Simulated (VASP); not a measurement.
# MgO (Fm-3m) in VASP: further runs, part 2 of 2

VASP 6.6.1. The steps go on from the part before.

## Step 4: Single point, PBE0

Contents of POSCAR:

```
MgO
1.0
    0.0000000000      2.0970013927      2.0970013927
    2.0970013927      0.0000000000      2.0970013927
    2.0970013927      2.0970013927      0.0000000000
Mg O
1 1
Direct
    0.0000000000      0.0000000000      0.0000000000
    0.5000000000      0.5000000000      0.5000000000
```

Contents of INCAR.step1:

```
PREC = Accurate
ENCUT = 520
EDIFF = 1E-5
ISMEAR = -1
SIGMA = 0.05
LREAL = False
LASPH = True
NELM = 100
ALGO = Normal
ISIF = 2
LWAVE = True
GGA = PE
NBANDS = 11
```

Contents of INCAR.step2:

```
PREC = Accurate
ENCUT = 520
EDIFF = 1E-6
ISMEAR = -1
SIGMA = 0.05
LREAL = False
LASPH = True
NELM = 100
ALGO = Normal
ISIF = 2
LWAVE = False
LCHARG = True
GGA = PE
LHFCALC = True
AEXX = 0.25
PRECFOCK = Normal
LELF = True
LVHAR = True
ISTART = 1
NBANDS = 11
```

Contents of KPOINTS:

```
Automatic mesh
0
Gamma
  6 6 6
```

Potentials or basis: VASP PAW PBE potentials, release 64 (Mg, O).

On the command line:

```bash
> cat potpaw_PBE.64/Mg/POTCAR potpaw_PBE.64/O/POTCAR > POTCAR
> cp INCAR.step1 INCAR
> mpirun -np 1 vasp_std > vasp.out
> cp INCAR.step2 INCAR
> mpirun -np 1 vasp_std > vasp.out
```

OUTCAR:

```text
PREC = Accurate
   ENCUT = 520
   EDIFF = 1E-6
   ISMEAR = -1
   LREAL = False
   LASPH = True
   NELM = 100
   ISIF = 2
   GGA = PE
   LHFCALC = True
   AEXX = 0.25
   PRECFOCK = Normal
   ISTART = 1

 ion  position               nearest neighbor table
   1  0.000  0.000  0.000-   2 2.10   2 2.10   2 2.10   2 2.10   2 2.10   2 2.10
   2  0.500  0.500  0.500-   1 2.10   1 2.10   1 2.10   1 2.10   1 2.10   1 2.10

  LATTYP: Found a face centered cubic cell.
 ALAT       =     4.1940027854

  Lattice vectors:

 A1 = (   0.0000000000,   2.0970013927,   2.0970013927)
 A2 = (   2.0970013927,   0.0000000000,   2.0970013927)
 A3 = (   2.0970013927,   2.0970013927,   0.0000000000)

Analysis of symmetry for initial positions (statically):
=====================================================================
 Subroutine PRICEL returns:
 Original cell was already a primitive cell.

 Routine SETGRP: Setting up the symmetry group for a
 face centered cubic supercell.

 Subroutine GETGRP returns: Found 48 space group operations
 (whereof 48 operations were pure point group operations)
 out of a pool of 48 trial point group operations.

The static configuration has the point symmetry O_h .

Analysis of symmetry for dynamics (positions and initial velocities):
=====================================================================
 Subroutine PRICEL returns:
 Original cell was already a primitive cell.

 Routine SETGRP: Setting up the symmetry group for a
 face centered cubic supercell.

 Subroutine GETGRP returns: Found 48 space group operations
 (whereof 48 operations were pure point group operations)
 out of a pool of 48 trial point group operations.

The dynamic configuration has the point symmetry O_h .

 Subroutine INISYM returns: Found 48 space group operations
 (whereof 48 operations are pure point group operations),
 and found     1 'primitive' translations

----------------------------------------------------------------------------------------

                                     Primitive cell

  volume of cell :      18.4428

  direct lattice vectors                    reciprocal lattice vectors
     0.000000000  2.097001393  2.097001393    -0.238435702  0.238435702  0.238435702
     2.097001393  0.000000000  2.097001393     0.238435702 -0.238435702  0.238435702
     2.097001393  2.097001393  0.000000000     0.238435702  0.238435702 -0.238435702

  length of vectors
     2.965607810  2.965607810  2.965607810     0.412982751  0.412982751  0.412982751

  position of ions in fractional coordinates (direct lattice)
     0.000000000  0.000000000  0.000000000
     0.500000000  0.500000000  0.500000000

  ion indices of the primitive-cell ions
   primitive index   ion index
                 1           1
                 2           2

----------------------------------------------------------------------------------------

 KPOINTS: Automatic mesh

Automatic generation of k-mesh.
 Grid dimensions read from file:
 generate k-points for:    6    6    6

 Generating k-lattice:

[... 37 lines left out ...]
   dimension x,y,z NGX =    24 NGY =   24 NGZ =   24
   dimension x,y,z NGXF=    48 NGYF=   48 NGZF=   48
   ions per type =               1   1
   NGX,Y,Z   is equivalent  to a cutoff of  13.45, 13.45, 13.45 a.u.
   NGXF,Y,Z  is equivalent  to a cutoff of  26.91, 26.91, 26.91 a.u.
 SYSTEM =  unknown system
   PREC   = accura    normal or accurate (medium, high low for compatibility)
   ISTART =      1    job   : 0-new  1-cont  2-samecut
   ICHARG =      0    charge: 1-file 2-atom 10-const
   ISPIN  =      1    spin polarized calculation?
   LNONCOLLINEAR =      F non collinear calculations
   LSORBIT =      F    spin-orbit coupling
   LASPH  =      T    aspherical Exc in radial PAW
   ENCUT  =  520.0 eV  38.22 Ry    6.18 a.u.   5.51  5.51  5.51*2*pi/ulx,y,z
   NELM   =    100;   NELMIN=  2; NELMDL=  0     # of ELM steps
   EDIFF  = 0.1E-05   stopping-criterion for ELM
   LREAL  =      F    real-space projection
   EDIFFG = 0.1E-04   stopping-criterion for IOM
   NSW    =      0    number of steps for IOM
   IBRION =     -1    ionic relax: 0-MD 1-quasi-New 2-CG
   NFREE  =      0    steps in history (QN), initial steepest desc. (CG)
   ISIF   =      2    stress and relaxation
   ISYM   =      3    0-nonsym 1-usesym 2-fastsym
   POTIM  = 0.5000    time-step for ionic-motion
   TEBEG  =    0.0;   TEEND  =   0.0 temperature during run
   PSTRESS=    0.0 pullay stress
   NELECT =       8.0000    total number of electrons
   NUPDOWN=      -1.0000    fix difference up-down
   EMIN   =  10.00;   EMAX   =-10.00  energy-range for DOS
   EFERMI =   0.00;   METHOD = LEGACY
   ISMEAR =    -1;   SIGMA  =   0.05  broadening in eV -4-tet -1-fermi 0-gaus
   EFERMI_NEDOS =   21; number of points for ismear=-14 and -15
   IALGO  =     38    algorithm
   IMIX   =      1    mixing-type and parameters
     AMIX     =   0.40;   BMIX     =  1.00
     AMIX_MAG =   1.60;   BMIX_MAG =  1.00
  volume/ion in A,a.u.               =       9.22        62.23
  Fermi-wavevector in a.u.,A,eV,Ry     =   1.239261  2.341864 20.895389  1.535768
  Thomas-Fermi vector in A             =   2.373752
   LORBIT       =      0    0 simple, 1 ext, 2 COOP (PROOUT), +10 PAW based schemes
   GGA     = PE    functional components
   LHFCALC =     T    Hartree Fock is set to
   PRECFOCK=normal    Normal, Fast or Accurate (Low or Medium for compatibility)
   ENCUT4O =  -1.0   cutoff for four orbital integrals eV
   NKREDX  =     1    reduce k-point grid by
   NKREDY  =     1    reduce k-point grid by
   NKREDZ  =     1    reduce k-point grid by
   AEXX    =    0.2500 exact exchange contribution
   HFSCREEN=    0.0000 screening length (either q_TF or 0.3 A-1)
   HFSCREENC=   0.0000 screening length for correlation (either q_TF or 0.3 A-1)
   ENCUTFOCK=  -1.0 apply spherical cutoff to Coloumb kernel
   IVDW    =     0    specifies the selected vdW correction
   LEPSILON=     F    determine dielectric tensor
   LRPA    =     F    only Hartree local field effects (RPA)
 non-spin polarized calculation
  energy-cutoff  :      520.00
  volume of cell :       18.44
 maximum number of plane-waves:       531
 NGX is ok and might be reduce to    24
  NGX = 18; NGY = 18; NGZ = 18

 number of electron       8.0000004 magnetization

 Free energy of the ion-electron system (eV)
  ---------------------------------------------------
  ext. energy  EPLUGINS =         0.00000000
  ---------------------------------------------------
  free energy    TOTEN  =       -14.79203766 eV

  energy without entropy =      -14.79203766  energy(sigma->0) =      -14.79203766

 E-fermi :   2.6330     XC(G=0):  -8.7428

 val. band max:        1.6321640497   @ k =   0.0000   0.0000   0.0000
 cond. band min:       8.9704890171   @ k =   0.0000   0.0000   0.0000
 fundamental gap:      7.3383249674
 Fermi energy:         2.6329920373

 k-point     1 :       0.0000    0.0000    0.0000
  band No.  band energies     occupation
      1     -17.2781      2.00000
      2       1.6322      2.00000
      3       1.6322      2.00000
      4       1.6322      2.00000
      5       8.9705      0.00000
      6      20.2569      0.00000
      7      20.2569      0.00000
      8      20.2569      0.00000
      9      24.1877      0.00000
     10      26.1818      0.00000
     11      26.1818      0.00000
[... 197 lines left out ...]
 k-point    16 :      -0.3333    0.5000    0.1667
  band No.  band energies     occupation
      1     -15.5713      2.00000
      2      -2.2569      2.00000
      3      -0.8217      2.00000
      4      -0.1954      2.00000
      5      14.8825      0.00000
      6      15.9667      0.00000
      7      17.1657      0.00000
      8      21.3045      0.00000
      9      25.1476      0.00000
     10      29.5010      0.00000
     11      31.2388      0.00000

------------------------ aborting loop because EDIFF is reached ----------------------------------------

  FORCE on cell =-STRESS in cart. coord.  units (eV):
  Direction    XX          YY          ZZ          XY          YZ          ZX
  --------------------------------------------------------------------------------------
  -------------------------------------------------------------------------------------
  Total        0.0699132      0.0699132      0.0699132      0.0000000      0.0000000     -0.0000000
  in kB        6.0735638      6.0735638      6.0735638      0.0000000      0.0000000     -0.0000000
  external PRESSURE =       6.0735638 kB  Pullay stress =       0.0000000 kB

 VOLUME and BASIS-vectors are now :
 -----------------------------------------------------------------------------
  energy-cutoff  :      520.00
  volume of cell :       18.44
      direct lattice vectors                 reciprocal lattice vectors
     0.000000000  2.097001393  2.097001393    -0.238435702  0.238435702  0.238435702
     2.097001393  0.000000000  2.097001393     0.238435702 -0.238435702  0.238435702
     2.097001393  2.097001393  0.000000000     0.238435702  0.238435702 -0.238435702

 POSITION                                       TOTAL-FORCE (eV/Angst)
 -----------------------------------------------------------------------------------
      0.00000      0.00000      0.00000         0.000000      0.000000      0.000000
      2.09700      2.09700      2.09700        -0.000000     -0.000000     -0.000000
 -----------------------------------------------------------------------------------
    total drift:                               -0.000000     -0.000000     -0.000000

  FREE ENERGIE OF THE ION-ELECTRON SYSTEM (eV)
  ---------------------------------------------------
  free  energy   TOTEN  =       -14.7920376564 eV

  energy  without entropy=      -14.7920376563  energy(sigma->0) =      -14.79203766
```

OSZICAR.step1:

```text
N       E                     dE             d eps       ncg     rms          rms(c)
DAV:   1     0.117683191543E+02    0.11768E+02   -0.46892E+03   416   0.654E+02
DAV:   2    -0.129732768446E+02   -0.24742E+02   -0.24309E+02   409   0.128E+02
DAV:   3    -0.134593346498E+02   -0.48606E+00   -0.48572E+00   406   0.153E+01
DAV:   4    -0.134606336269E+02   -0.12990E-02   -0.12988E-02   391   0.869E-01
DAV:   5    -0.134606377244E+02   -0.40976E-05   -0.40976E-05   406   0.496E-02    0.723E+00
DAV:   6    -0.119129286572E+02    0.15477E+01   -0.86946E+00   367   0.163E+01    0.219E+00
DAV:   7    -0.119026407360E+02    0.10288E-01   -0.58454E-02   370   0.209E+00    0.134E+00
DAV:   8    -0.118977253845E+02    0.49154E-02   -0.27441E-02   373   0.186E+00    0.242E-01
DAV:   9    -0.118972957916E+02    0.42959E-03   -0.73603E-04   394   0.184E-01    0.130E-01
DAV:  10    -0.118972878734E+02    0.79181E-05   -0.56983E-04   379   0.172E-01    0.114E-02
DAV:  11    -0.118972898980E+02   -0.20246E-05   -0.31104E-06   224   0.154E-02
   1 F= -.11897290E+02 E0= -.11897290E+02  d E =-.292144E-10
```

It took 3.5 min on 1 thread of Intel Xeon 6975P-C (Granite Rapids), shared host; peak memory 0.15 GiB.

What came out:

* Free energy: -14.7920 eV
* Pressure: 0.6 GPa
* Band gap on the k mesh: 7.34 eV, direct

Levels at points of the mesh, in eV from the valence-band top:
| k point | band 2 | band 3 | band 4 | band 5 | band 6 | band 7 |
| --- | --- | --- | --- | --- | --- | --- |
| (0.00, 0.00, 0.00) | 0.00 | 0.00 | 0.00 | 7.34 | 18.62 | 18.62 |
| (0.50, 0.00, 0.00) | -5.02 | -0.73 | -0.73 | 10.53 | 15.81 | 19.25 |
| (0.50, 0.50, 0.00) | -4.47 | -1.50 | -1.50 | 11.64 | 12.79 | 16.29 |

Caveat: the k points lie up to 0.43 Å⁻¹ apart; the PAW data sets were made with another functional, which shifts forces and pressure a little.

## Step 5: Single point, PBE0

This run uses another cell than the first one, of 9.27 Å³/atom, 1.006 times its volume.

Contents of POSCAR:

```
MgO
1.0
    0.0000000000      2.1009136736      2.1009136736
    2.1009136736      0.0000000000      2.1009136736
    2.1009136736      2.1009136736      0.0000000000
Mg O
1 1
Direct
    0.0000000000      0.0000000000      0.0000000000
    0.5000000000      0.5000000000      0.5000000000
```

Contents of INCAR.step1:

```
SYSTEM = MgO
  PREC = Accurate
  ENCUT = 520
  EDIFF = 1E-5
  ISMEAR = -1
  SIGMA = 0.05
  LREAL = .False.
  LASPH = .True.
  NELM = 60
  ALGO = Normal
  ISIF = 2
  LWAVE = .True.
  NBANDS = 11
  GGA = PE
```

Contents of INCAR.step2:

```
SYSTEM = MgO
  PREC = Accurate
  ENCUT = 520
  EDIFF = 1E-6
  ISMEAR = -1
  SIGMA = 0.05
  LREAL = .False.
  LASPH = .True.
  NELM = 60
  ALGO = Normal
  ISIF = 2
  LWAVE = .False.
  LCHARG = .True.
  GGA = PE
  LHFCALC = .True.
  AEXX = 0.25
  PRECFOCK = Normal
  LELF = .True.
  LVHAR = .True.
  NBANDS = 11
  ISTART = 1
```

Contents of KPOINTS:

```
regular mesh
0
Gamma
  6 6 6
  0 0 0
```

On the command line:

```bash
> cat potpaw_PBE.64/Mg/POTCAR potpaw_PBE.64/O/POTCAR > POTCAR
> cp INCAR.step1 INCAR
> mpirun -np 1 vasp_std > vasp.out
> cp INCAR.step2 INCAR
> mpirun -np 1 vasp_std > vasp.out
```

It took 3.4 min on 1 thread of Intel Xeon 6975P-C (Granite Rapids), shared host; peak memory 0.15 GiB.

It converged, with:

```
Free energy            : -14.7923 eV
Pressure               : -0.3 GPa
Band gap on the k mesh : 7.28 eV, direct
```

Levels at points of the mesh, in eV from the valence-band top:
| k point | band 1 | band 2 | band 3 | band 4 | band 5 | band 6 | band 7 | band 8 | band 9 |
| --- | --- | --- | --- | --- | --- | --- | --- | --- | --- |
| (0.00, 0.00, 0.00) | -18.88 | 0.00 | 0.00 | 0.00 | 7.28 | 18.59 | 18.59 | 18.59 | 22.50 |
| (0.50, 0.00, 0.00) | -17.51 | -4.99 | -0.73 | -0.73 | 10.49 | 15.74 | 19.19 | 19.19 | 23.94 |
| (0.50, 0.50, 0.00) | -17.23 | -4.44 | -1.49 | -1.49 | 11.63 | 12.72 | 16.23 | 22.28 | 22.28 |

Caveat: the k points lie up to 0.43 Å⁻¹ apart; the PAW data sets were made with another functional, which shifts forces and pressure a little.

## Step 6: The runs side by side

```csv
task,level,potentials or basis,cell,k mesh,cutoff (eV),second run,grid for exact exchange (PRECFOCK),gap on the mesh (eV),pressure (GPa)
relaxation of cell and atoms,LDA,"VASP PAW LDA potentials, release 64 (Mg_sv, O)","relaxed from a = 2.966 Å, angles 60.0°, 2 atoms",11 × 11 × 11,600,valence_matched,-,5.04,0.0
single point,r2SCAN,"VASP PAW PBE potentials, release 64 (Mg_sv, O)","a = 2.966 Å, angles 60.0°, 2 atoms",11 × 11 × 11,660,valence_matched,-,5.79,1.0
single point,PBE0,"VASP PAW PBE potentials, release 64 (Mg, O)","a = 2.966 Å, angles 60.0°, 2 atoms",6 × 6 × 6,520,-,Normal,7.34,0.6
single point,PBE0,"VASP PAW PBE potentials, release 64 (Mg, O)","a = 2.971 Å, angles 60.0°, 2 atoms",6 × 6 × 6,520,-,Normal,7.28,-0.3
```

Alike in all rows: no spin polarisation; smearing fermi-dirac 0.05 eV.

Caveats: some runs use coarse meshes; the PAW data sets were made with another functional, which shifts forces and pressure a little (some runs); the cutoff is under 1.25 times the usual one of these potentials, so pressure, stress and relaxed cells hold a basis-set (Pulay) error (some runs).

Absolute energies hang on the potentials; compare differences alone.

Follow-up:

There is a fault in the input of one of the VASP runs behind these results (MgO, LDA, 11×11×11 mesh, Mg_sv; its input isn't in this part, but step 6 uses its results). ENCUT = 600 eV leaves little margin over the default cutoff (ENMAX) of the Mg_sv potential. An incomplete basis shows most in the stress, where it acts as a false pressure (Pulay stress), and so also in a relaxed cell. The usual choice for stresses is about 1.3 times the largest ENMAX.

The run was repeated with this line in the INCAR, and nothing else changed:

```
ENCUT = 650
```

|  | first run | second run |
| --- | --- | --- |
| relaxed volume per atom (Å³) | 9.01 | 8.99 |
| gap on the k mesh (eV) | 5.04 | 5.05 |

Here the values hardly move, which could only be known by checking.

Both runs used VASP 6.6.1, the later one in a build with local bug fixes that don't change this comparison. The second took 20 s on one core of an Intel Xeon 6975P-C, on a shared host.
